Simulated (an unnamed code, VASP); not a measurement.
# HfO2: VASP beside the unnamed code, part 2 of 3

Wanted: the spread between two codes on one cell, functional and k mesh. The cell is taken from a series of runs on this material, whose earlier steps may have relaxed, scaled, displaced or heated it; both programs get it as it stands.

VASP 6.6.1 and the unnamed code.

So far: Starting point; the unnamed code: zone-centre phonons, PBE, pair 1.

**3. VASP: zone-centre phonons, PBE, pair 1**

Level of this step: PBE; plane waves and PAW (Hf_pv, O) (VASP).

The same cell, functional and mesh now go to VASP, with its own data sets.

Lines of VASP's logs that name or quote its potential files are left out.

File INCAR:

```
SYSTEM = HfO2
PREC = Accurate
ENCUT = 600
EDIFF = 1E-08
NELM = 120
ISMEAR = 0
SIGMA = 0.01
LREAL = .FALSE.
ALGO = Normal
GGA = PE
NBANDS = 17
LASPH = .TRUE.
LORBIT = 11
LWAVE = .FALSE.
LCHARG = .FALSE.
ISIF = 2
LDIPOL = .TRUE.
IDIPOL = 3
DIPOL = 0.5 0.5 0.348
LVHAR = .TRUE.
IBRION = 8
GGA_COMPAT = .FALSE.
EFERMI = MIDGAP
NELMDL = -8
KPAR = 2
```

File POSCAR:

```
HfO2
1.0
    3.2740523430      0.0000000000      0.0000000000
   -1.6370261715      2.7003928594      0.0000000000
    0.0000000000      0.0000000000     28.7000000000
Hf O
1 2
Direct
    0.3332720125      0.6665440251      0.3484320557
    0.6666973270      0.3333946541      0.3886924549
    0.6666973270      0.3333946541      0.3081716565
```

File KPOINTS:

```
Automatic mesh
0
Gamma
12 12 1
0 0 0
```

Potentials, in the order of the species: Hf_pv and O (PBE family, release 64).

Launch:

```sh
$ mpirun -np 2 vasp_std
```

Numbers of over 12 decimals in the logs are rounded to 6 here.

Log:

```text
[banner, memory and clock lines left out]
running    2 mpi-ranks, on    1 nodes
 distrk:  each k-point on    1 cores,    2 groups
 distr:  one band on    1 cores,    1 groups

 POSCAR found type information on POSCAR HfO
 POSCAR found :  2 types and       3 ions
 LDA part: xc-table for (Slater+PW92), standard interpolation
 POSCAR, INCAR and KPOINTS ok, starting setup
 FFT: planning ... GRIDC
 FFT: planning ... GRID_SOFT
 FFT: planning ... GRID
 WAVECAR not read
 entering main loop
       N       E                     dE             d eps       ncg     rms          rms(c)
DAV:   1     0.146279430766E+03    0.14628E+03   -0.10793E+04  1814   0.107E+03
DAV:   2    -0.119502287943E+02   -0.15823E+03   -0.15225E+03  2037   0.219E+02
DAV:   3    -0.334924368300E+02   -0.21542E+02   -0.21472E+02  1778   0.836E+01
DAV:   4    -0.338903248846E+02   -0.39789E+00   -0.39643E+00  2282   0.124E+01
DAV:   5    -0.338939012683E+02   -0.35764E-02   -0.35727E-02  1906   0.115E+00
DAV:   6    -0.338939804975E+02   -0.79229E-04   -0.79169E-04  2209   0.167E-01
DAV:   7    -0.338939832239E+02   -0.27264E-05   -0.27253E-05  2059   0.285E-02
DAV:   8    -0.338939833355E+02   -0.11162E-06   -0.11152E-06  2212   0.555E-03    0.443E+01
DAV:   9    -0.283275077496E+02    0.55665E+01   -0.27469E+01  1649   0.351E+01    0.427E+01
DAV:  10    -0.281034513471E+02    0.22406E+00   -0.17054E+00  1884   0.903E+00    0.327E+01
DAV:  11    -0.280619224570E+02    0.41529E-01   -0.59366E-01  1857   0.679E+00    0.120E+01
DAV:  12    -0.280246786396E+02    0.37244E-01   -0.75253E-02  1714   0.222E+00    0.103E+00
DAV:  13    -0.280248131131E+02   -0.13447E-03   -0.52417E-03  2081   0.503E-01    0.674E-01
DAV:  14    -0.280247409806E+02    0.72132E-04   -0.26071E-04  1964   0.108E-01    0.332E-01
[...]
DAV:  23    -0.280249864498E+02   -0.70847E-05   -0.32568E-07  1827   0.131E-03    0.158E-04
DAV:  24    -0.280249872491E+02   -0.79930E-06   -0.85838E-09  1775   0.271E-04    0.219E-04
DAV:  25    -0.280249887222E+02   -0.14731E-05   -0.39886E-08  1689   0.460E-04    0.441E-04
DAV:  26    -0.280249889036E+02   -0.18141E-06   -0.79472E-10  1692   0.117E-04    0.729E-05
DAV:  27    -0.280249891471E+02   -0.24354E-06   -0.28468E-09  1538   0.149E-04    0.740E-05
DAV:  28    -0.280249891736E+02   -0.26472E-07    0.30953E-10  1428   0.506E-05    0.296E-05
DAV:  29    -0.280249891878E+02   -0.14221E-07    0.39550E-10  1109   0.364E-05    0.621E-06
DAV:  30    -0.280249891952E+02   -0.73887E-08    0.45126E-10  1052   0.237E-05
   1 F= -.28024989E+02 E0= -.28024989E+02  d E =0.000000E+00
 Linear response reoptimize wavefunctions to high precision
DAV:   1    -0.280249891989E+02   -0.36907E-08    0.46723E-10  1417   0.190E-05
DAV:   2    -0.280249891989E+02    0.36380E-11    0.46840E-10   949   0.298E-06
 Linear response DOF=           6
 Linear response progress:
  Degree of freedom:   1/  6
       N       E                     dE             d eps       ncg     rms          rms(c)
RMM:   1    -0.220523802895E+00   -0.22052E+00    0.26690E+00  2940   0.102E+01
RMM:   2    -0.215271055293E+00    0.52527E-02   -0.29682E-02  3888   0.118E+00    0.940E-01
RMM:   3    -0.214519540055E+00    0.75152E-03   -0.10219E-03  4734   0.178E-01    0.528E-01
RMM:   4    -0.213769484716E+00    0.75006E-03   -0.21483E-04  5297   0.949E-02    0.184E-01
RMM:   5    -0.213492190204E+00    0.27729E-03   -0.43469E-05  5274   0.343E-02    0.233E-02
RMM:   6    -0.213504504451E+00   -0.12314E-04   -0.72423E-06  5307   0.113E-02    0.212E-02
RMM:   7    -0.213502920911E+00    0.15835E-05   -0.89539E-06  5895   0.306E-03    0.181E-02
RMM:   8    -0.213492399328E+00    0.10522E-04   -0.22184E-06  5170   0.219E-03    0.359E-03
RMM:   9    -0.213492993521E+00   -0.59419E-06   -0.49258E-06  5435   0.707E-04    0.208E-03
RMM:  10    -0.213492840717E+00    0.15280E-06   -0.17837E-06  5907   0.277E-04    0.564E-04
RMM:  11    -0.213492773601E+00    0.67116E-07   -0.89698E-07  5490   0.116E-04    0.217E-04
RMM:  12    -0.213492871323E+00   -0.97722E-07   -0.64679E-07  5835   0.556E-05    0.127E-04
RMM:  13    -0.213492914085E+00   -0.42762E-07   -0.30229E-07  5580   0.343E-05    0.487E-05
RMM:  14    -0.213492924746E+00   -0.10661E-07   -0.19816E-07  5439   0.216E-05    0.385E-05
[...]
Linear response progress:
  Degree of freedom:   2/  6
       N       E                     dE             d eps       ncg     rms          rms(c)
RMM:   1    -0.217765459722E+00   -0.21777E+00    0.27877E+00  1697   0.104E+01
RMM:   2    -0.212056872234E+00    0.57086E-02   -0.30425E-02  2252   0.119E+00    0.992E-01
RMM:   3    -0.211208542897E+00    0.84833E-03   -0.10402E-03  2704   0.182E-01    0.564E-01
RMM:   4    -0.210403535536E+00    0.80501E-03   -0.21494E-04  3011   0.986E-02    0.192E-01
RMM:   5    -0.210122022715E+00    0.28151E-03   -0.12867E-05  3043   0.358E-02    0.234E-02
RMM:   6    -0.210140756259E+00   -0.18734E-04   -0.41535E-06  2987   0.133E-02    0.218E-02
RMM:   7    -0.210141519015E+00   -0.76276E-06   -0.37693E-07  3307   0.416E-03    0.202E-02
RMM:   8    -0.210139470414E+00    0.20486E-05   -0.44276E-06  3277   0.130E-03    0.131E-02
RMM:   9    -0.210133324512E+00    0.61459E-05   -0.27920E-06  3034   0.126E-03    0.116E-03
RMM:  10    -0.210132469303E+00    0.85521E-06   -0.28812E-06  3260   0.456E-04    0.417E-04
[...]
RMM:  14    -0.284297140741E+00    0.39225E-05   -0.53698E-06  2955   0.120E-03    0.391E-04
RMM:  15    -0.284287534560E+00    0.96062E-05   -0.17558E-06  2818   0.112E-03    0.488E-04
RMM:  16    -0.284282605060E+00    0.49295E-05   -0.29291E-06  2816   0.367E-04    0.403E-04
RMM:  17    -0.284277894263E+00    0.47108E-05   -0.11270E-06  2823   0.328E-04    0.672E-05
RMM:  18    -0.284275483247E+00    0.24110E-05   -0.13469E-06  2880   0.199E-04    0.630E-05
RMM:  19    -0.284274633162E+00    0.85008E-06   -0.32242E-07  3033   0.863E-05    0.390E-05
RMM:  20    -0.284274162729E+00    0.47043E-06   -0.14415E-07  2862   0.907E-05    0.114E-05
RMM:  21    -0.284274120174E+00    0.42554E-07   -0.11741E-07  2942   0.245E-05    0.172E-06
RMM:  22    -0.284274128565E+00   -0.83909E-08    0.21028E-08  2689   0.261E-05    0.226E-06
 first order change of Fermi-energy   0.84668E-01
 force on displaced ion       1 direction 3 :   0.000   0.004 -30.529
 Linear response progress:
  Degree of freedom:   4/  6
       N       E                     dE             d eps       ncg     rms          rms(c)
RMM:   1    -0.360942672889E+00   -0.36094E+00    0.31089E-01  5770   0.379E+00
RMM:   2    -0.358068795299E+00    0.28739E-02   -0.78827E-03  3812   0.597E-01    0.538E-01
RMM:   3    -0.359292444575E+00   -0.12236E-02   -0.75265E-04  3849   0.177E-01    0.325E-01
RMM:   4    -0.361549637199E+00   -0.22572E-02   -0.70925E-04  3737   0.182E-01    0.297E-02
RMM:   5    -0.361197314829E+00    0.35232E-03   -0.44074E-05  4150   0.368E-02    0.201E-02
RMM:   6    -0.361093151923E+00    0.10416E-03   -0.37661E-06  4339   0.123E-02    0.104E-02
RMM:   7    -0.361101082613E+00   -0.79307E-05   -0.34895E-07  4430   0.346E-03    0.551E-03
RMM:   8    -0.361099355140E+00    0.17275E-05   -0.43098E-08  4704   0.103E-03    0.348E-03
RMM:   9    -0.361104213799E+00   -0.48587E-05   -0.22210E-07  4562   0.755E-04    0.961E-04
RMM:  10    -0.361104553843E+00   -0.34004E-06   -0.18294E-07  4703   0.431E-04    0.145E-04
RMM:  11    -0.361103342038E+00    0.12118E-05   -0.28056E-07  4196   0.130E-04    0.522E-05
RMM:  12    -0.361103526782E+00   -0.18474E-06   -0.11661E-07  5002   0.501E-05    0.256E-05
RMM:  13    -0.361103581005E+00   -0.54223E-07   -0.59938E-08  4826   0.232E-05    0.120E-05
RMM:  14    -0.361103596304E+00   -0.15299E-07   -0.16604E-08  4547   0.189E-05    0.147E-05
RMM:  15    -0.361103609129E+00   -0.12826E-07    0.87324E-09  4309   0.173E-05    0.119E-06
RMM:  16    -0.361103607555E+00    0.15740E-08    0.14540E-08  3642   0.162E-05    0.119E-06
 first order change of Fermi-energy   0.70126E-04
 force on displaced ion       2 direction 1 :  -0.433   0.048  -0.002
 Linear response progress:
  Degree of freedom:   5/  6
       N       E                     dE             d eps       ncg     rms          rms(c)
RMM:   1    -0.361819317592E+00   -0.36182E+00    0.29551E-01  3311   0.381E+00
RMM:   2    -0.357571920571E+00    0.42474E-02   -0.88863E-03  2221   0.628E-01    0.567E-01
RMM:   3    -0.358837762386E+00   -0.12658E-02   -0.78475E-04  2259   0.178E-01    0.344E-01
RMM:   4    -0.361139533195E+00   -0.23018E-02   -0.68364E-04  2146   0.180E-01    0.297E-02
RMM:   5    -0.360811174704E+00    0.32836E-03   -0.46252E-05  2449   0.371E-02    0.220E-02
RMM:   6    -0.360712093882E+00    0.99081E-04   -0.54529E-06  2545   0.138E-02    0.122E-02
RMM:   7    -0.360695227985E+00    0.16866E-04   -0.41138E-07  2646   0.370E-03    0.102E-02
RMM:   8    -0.360702906556E+00   -0.76786E-05   -0.10386E-07  2524   0.203E-03    0.378E-03
RMM:   9    -0.360702783685E+00    0.12287E-06   -0.11609E-08  2551   0.124E-03    0.407E-04
RMM:  10    -0.360704957308E+00   -0.21736E-05   -0.48325E-10  2780   0.294E-04    0.213E-04
RMM:  11    -0.360705838099E+00   -0.88079E-06    0.70048E-09  2660   0.130E-04    0.713E-05
RMM:  12    -0.360705812795E+00    0.25304E-07    0.25768E-08  2676   0.623E-05    0.698E-05
RMM:  13    -0.360705826669E+00   -0.13874E-07    0.12918E-08  2733   0.370E-05    0.174E-05
RMM:  14    -0.360705861939E+00   -0.35270E-07    0.41061E-08  2707   0.501E-05    0.917E-06
RMM:  15    -0.360705830167E+00    0.31772E-07    0.21965E-08  2772   0.534E-05    0.631E-06
RMM:  16    -0.360705830193E+00   -0.26229E-10    0.31323E-08  2718   0.337E-05    0.307E-06
 first order change of Fermi-energy   0.23301E+00
 force on displaced ion       2 direction 2 :  -0.000  -0.928  -0.898
 Linear response progress:
  Degree of freedom:   6/  6
       N       E                     dE             d eps       ncg     rms          rms(c)
RMM:   1    -0.413080482775E+00   -0.41308E+00    0.22671E-01  3544   0.396E+00
RMM:   2    -0.388643260732E+00    0.24437E-01   -0.12187E-02  2377   0.749E-01    0.658E-01
RMM:   3    -0.389077530568E+00   -0.43427E-03   -0.68052E-03  2208   0.446E-01    0.431E-01
[... 14 lines left out ...]
RMM:  18    -0.389584683665E+00    0.40745E-06    0.76776E-08  2635   0.641E-05    0.361E-06
RMM:  19    -0.389584577043E+00    0.10662E-06    0.81640E-08  2637   0.497E-05    0.421E-06
RMM:  20    -0.389584570140E+00    0.69029E-08    0.86901E-08  2566   0.380E-05    0.435E-06
 first order change of Fermi-energy  -0.23599E+01
 force on displaced ion       2 direction 3 :   0.000  -1.023 -18.273
 Linear response finished
```

OUTCAR, selected parts (step 3):

```text
ion  position               nearest neighbor table
   1  0.333  0.667  0.348-   2 2.14   3 2.14   2 2.20   3 2.20   2 2.20   3 2.20
   2  0.667  0.333  0.389-   1 2.14   1 2.20   1 2.20
   3  0.667  0.333  0.308-   1 2.14   1 2.20   1 2.20

  LATTYP: Found a base centered orthorhombic cell.
 ALAT       =     3.2740523430
 B/A-ratio  =     1.6495721977
 C/A-ratio  =     8.7658952861

 Subroutine GETGRP returns: Found  4 space group operations
 (whereof  2 operations were pure point group operations)

The static configuration has the point symmetry C_1h.
 The point group associated with its full space group is C_2v.

 Found     43 irreducible k-points:

   k-points           NKPTS =     43   k-points in BZ     NKDIM =     43   number of bands    NBANDS=     17

   dimension x,y,z NGX =    28 NGY =   28 NGZ =  240
   dimension x,y,z NGXF=    56 NGYF=   56 NGZF=  480

   ENCUT  =  600.0 eV  44.10 Ry    6.64 a.u.   6.54  6.31 57.32*2*pi/ulx,y,z

   NELECT =      22.0000    total number of electrons

 k-points in reciprocal lattice and weights: Automatic mesh
   0.00000000  0.00000000  0.00000000       0.007
   0.08333333  0.00000000  0.00000000       0.028
   0.16666667  0.00000000  0.00000000       0.028
   0.25000000  0.00000000  0.00000000       0.028
   0.33333333  0.00000000  0.00000000       0.028
   0.41666667  0.00000000  0.00000000       0.028
   0.50000000  0.00000000  0.00000000       0.014
   0.00000000  0.08333333  0.00000000       0.014
   0.08333333  0.08333333  0.00000000       0.028
[...]
0.16666667  0.41666667  0.00000000       0.014
   0.00000000  0.50000000  0.00000000       0.007

 dipolmoment           0.000000      0.000000     -0.000000 electrons x Angstroem

 average (electrostatic) potential at core
       1 -48.3578       2 -80.2129       3 -80.2129

  Total       -4.5466225     -2.5461649     -0.4149207      0.0000000      0.0000000      0.0000000
  in kB      -28.7081371    -16.0769125     -2.6198790      0.0000000      0.0000000      0.0000000
  external PRESSURE =     -15.8016428 kB  Pullay stress =       0.0000000 kB

  energy-cutoff  :      600.00
  volume of cell :      253.74
      direct lattice vectors                 reciprocal lattice vectors
     3.274052343  0.000000000  0.000000000     0.305431892  0.185158244  0.000000000
    -1.637026172  2.700392859  0.000000000     0.000000000  0.370316488  0.000000000
     0.000000000  0.000000000 28.700000000     0.000000000  0.000000000  0.034843206

 POSITION                                       TOTAL-FORCE (eV/Angst)
 -----------------------------------------------------------------------------------
     -0.00000      1.79993     10.00000         0.000000      0.021867      0.000000
      1.63703      0.90030     11.15547        -0.000000     -0.010934     -0.143949
      1.63703      0.90030      8.84453        -0.000000     -0.010934      0.143949
 -----------------------------------------------------------------------------------
    total drift:                               -0.000000     -0.000368     -0.000101

 Eigenvectors and eigenvalues of the dynamical matrix
 ----------------------------------------------------

   1 f  =   20.293755 THz   127.509421 2PiTHz  676.926790 cm-1    83.928188 meV
             X         Y         Z           dx          dy          dz
     -0.000000  1.799931 10.000000     0.000000    0.016296    0.000000
      1.637026  0.900297 11.155473    -0.000000   -0.027257   -0.706487
      1.637026  0.900297  8.844527    -0.000000   -0.027257    0.706487

   2 f  =   13.848544 THz    87.012969 2PiTHz  461.937708 cm-1    57.272951 meV
             X         Y         Z           dx          dy          dz
     -0.000000  1.799931 10.000000     0.000000   -0.000000    0.473590
      1.637026  0.900297 11.155473    -0.000000   -0.050766   -0.620708
      1.637026  0.900297  8.844527    -0.000000    0.050766   -0.620708

   3 f  =    9.830293 THz    61.765553 2PiTHz  327.903280 cm-1    40.654807 meV
             X         Y         Z           dx          dy          dz
     -0.000000  1.799931 10.000000     0.000000   -0.389296   -0.000000
      1.637026  0.900297 11.155473    -0.000000    0.650652   -0.029593
      1.637026  0.900297  8.844527    -0.000000    0.650652    0.029593

   4 f  =    9.307801 THz    58.482641 2PiTHz  310.474834 cm-1    38.493956 meV
             X         Y         Z           dx          dy          dz
     -0.000000  1.799931 10.000000     0.390132    0.000000    0.000000
      1.637026  0.900297 11.155473    -0.651075   -0.000000    0.000000
      1.637026  0.900297  8.844527    -0.651075   -0.000000    0.000000

   5 f/i=    0.002290 THz     0.014390 2PiTHz    0.076393 cm-1     0.009471 meV
             X         Y         Z           dx          dy          dz
     -0.000000  1.799931 10.000000     0.920759    0.000000   -0.000000
      1.637026  0.900297 11.155473     0.275865    0.000000   -0.000000
      1.637026  0.900297  8.844527     0.275865    0.000000    0.000000

   6 f/i=    0.002897 THz     0.018202 2PiTHz    0.096630 cm-1     0.011981 meV
             X         Y         Z           dx          dy          dz
     -0.000000  1.799931 10.000000    -0.000000    0.920968    0.000000
      1.637026  0.900297 11.155473    -0.000000    0.275515   -0.000008
      1.637026  0.900297  8.844527    -0.000000    0.275515    0.000008

   7 f/i=    1.236412 THz     7.768607 2PiTHz   41.242271 cm-1     5.113388 meV
             X         Y         Z           dx          dy          dz
     -0.000000  1.799931 10.000000     0.000000   -0.000000    0.880469
      1.637026  0.900297 11.155473     0.000000    0.044937    0.332216
      1.637026  0.900297  8.844527     0.000000   -0.044937    0.332216

   8 f/i=    7.454792 THz    46.839838 2PiTHz  248.665088 cm-1    30.830528 meV
             X         Y         Z           dx          dy          dz
     -0.000000  1.799931 10.000000     0.000000    0.000000   -0.022054
      1.637026  0.900297 11.155473    -0.000000    0.703849   -0.065980
      1.637026  0.900297  8.844527     0.000000   -0.703849   -0.065980

   9 f/i=    7.760460 THz    48.760405 2PiTHz  258.861066 cm-1    32.094667 meV
             X         Y         Z           dx          dy          dz
     -0.000000  1.799931 10.000000     0.000000    0.000000   -0.000000
      1.637026  0.900297 11.155473    -0.707107   -0.000000    0.000000
      1.637026  0.900297  8.844527     0.707107    0.000000    0.000000

 ELASTIC MODULI CONTR FROM IONIC RELAXATION (kBar)
 Direction    XX          YY          ZZ          XY          YZ          ZX
 --------------------------------------------------------------------------------
 XX         -15.0210    -15.3518    -63.5901     -0.0000     -0.0000     -0.0000
 YY         -15.3518    -15.9822    -72.4937     -0.0000     -0.0000     -0.0000
 ZZ         -63.5901    -72.4937   -461.7940     -0.0000      0.0000      0.0000
 XY          -0.0000     -0.0000     -0.0000     -5.1609      0.0000     -0.0000
 YZ          -0.0000     -0.0000      0.0000      0.0000     -0.8652      0.0000
 ZX          -0.0000     -0.0000      0.0000     -0.0000      0.0000      0.0000
 --------------------------------------------------------------------------------

 vacuum level on the upper side and lower side of the slab         1.607         1.607
```

The gap is read on the k-mesh alone, so it is an upper bound where the band edges lie off the mesh. Energies printed during the response cycles are not total energies of the cell. Harder data sets than Hf_pv exist (the GW ones), and pressures, volumes and forces can shift noticeably with them.

**4. Comparison**

Known differences besides the potentials themselves: fixed occupations in the unnamed code, narrow Gaussian smearing in VASP; the unnamed code cuts the interaction across the vacuum, VASP repeats the sheet with a dipole correction (LDIPOL); the data sets hold 38 valence electrons in the unnamed code (on its PAW soft_1 files) and 22 in VASP; the cutoff is 420 eV in the unnamed code and 600 eV in VASP. Total energies have different zeros and are not compared.

The two programs side by side:

```
                              quantity  unnamed  VASP  difference
frequency 8 of the sorted lists (cm⁻¹)   508.3  461.9       +46.3
```

That frequency is where the two lists differ most. Here are all the zone-centre modes by rising frequency (cm⁻¹; imaginary ones negative). Three are rigid translations and should lie at zero:

```
program                                                          modes
 unnamed     -251.4, -240.8, 0.0, 0.0, 0.0, 317.6, 333.7, 508.3, 678.5
   VASP  -258.9, -248.7, -41.2, -0.1, -0.1, 310.5, 327.9, 461.9, 676.9
```

Not compared: the zone-centre modes one by one (VASP has an acoustic mode far from zero). Where the cell holds vacuum, a pressure given here is an average over it and none of the material.

**Rerun: the dipole correction in a response run**

The input of VASP's phonon run in step 3 combines linear response (IBRION = 8) with the dipole correction (LDIPOL). VASP doesn't warn of that, but in this version the combination can spoil the modes that move atoms along the normal. The modes show it: a free slab can be moved in any direction at no cost, so three of them must be zero, yet only two lie within 10 cm⁻¹ of zero.

The rerun leaves the dipole correction out. Changes to INCAR:

```diff
-LDIPOL = .TRUE.
-IDIPOL = 3
-DIPOL = 0.5 0.5 0.348
-LVHAR = .TRUE.
-KPAR = 2
+KPAR = 16
```

KPAR shares the k points among the ranks. The runs side by side:

| run | LDIPOL |
| --- | --- |
| first run | on |
| rerun | off |
| finite displacements | on |

The modes in cm⁻¹, with imaginary ones negative and each column sorted, so that a row need not be the same vibration throughout:

| no. | first run | rerun | finite displacements | unnamed code, unchanged |
| --- | --- | --- | --- | --- |
| 1 | -258.9 | -258.9 | -258.6 | -251.4 |
| 2 | -248.7 | -247.4 | -247.4 | -240.8 |
| 3 | -41.2 | -0.1 | 0.0 | 0.0 |
| 4 | -0.1 | -0.1 | 0.0 | 0.0 |
| 5 | -0.1 | 0.1 | 0.1 | 0.0 |
| 6 | 310.5 | 310.5 | 310.6 | 317.6 |
| 7 | 327.9 | 327.9 | 327.8 | 333.7 |
| 8 | 461.9 | 499.9 | 505.6 | 508.3 |
| 9 | 676.9 | 676.4 | 676.5 | 678.5 |

Finite displacements (IBRION = 6) are an independent check, and do work with the dipole correction. Row by row, the rerun and that check differ by at most 5.8 cm⁻¹. The first run was on 2 MPI ranks of AMD EPYC 7R43 (Zen 3), shared host. The new runs used another build of VASP 6.6.1, on 16 MPI ranks of AMD EPYC (Zen 4) in a virtual machine, shared host.

Row by row, the first run and the rerun differ most at no. 3 (-41.2 against -0.1 cm⁻¹) and no. 8 (461.9 against 499.9 cm⁻¹). Row by row, the rerun and the unnamed code differ most at no. 1 (-258.9 against -251.4 cm⁻¹), no. 6 (310.5 against 317.6 cm⁻¹) and no. 8 (499.9 against 508.3 cm⁻¹). The new values replace the first ones. The other numbers above are still those of the first settings.

(Continued in part 3 of 3.)

[Lines on the potential files, build, host, timing and source positions are cut from VASP's logs without a mark.]

[Logs are printed without paths, hosts, clocks, repeated set-up lines and the standing remarks that a program may print on its own settings, such as how far it seeks lower states.]

[Hosts, paths, dates, database ids (printed as entryN), source tags and the programs' standing remarks are cut or masked in the printed files.]

[VASP runs that did not converge can be left out without a line of their own.]
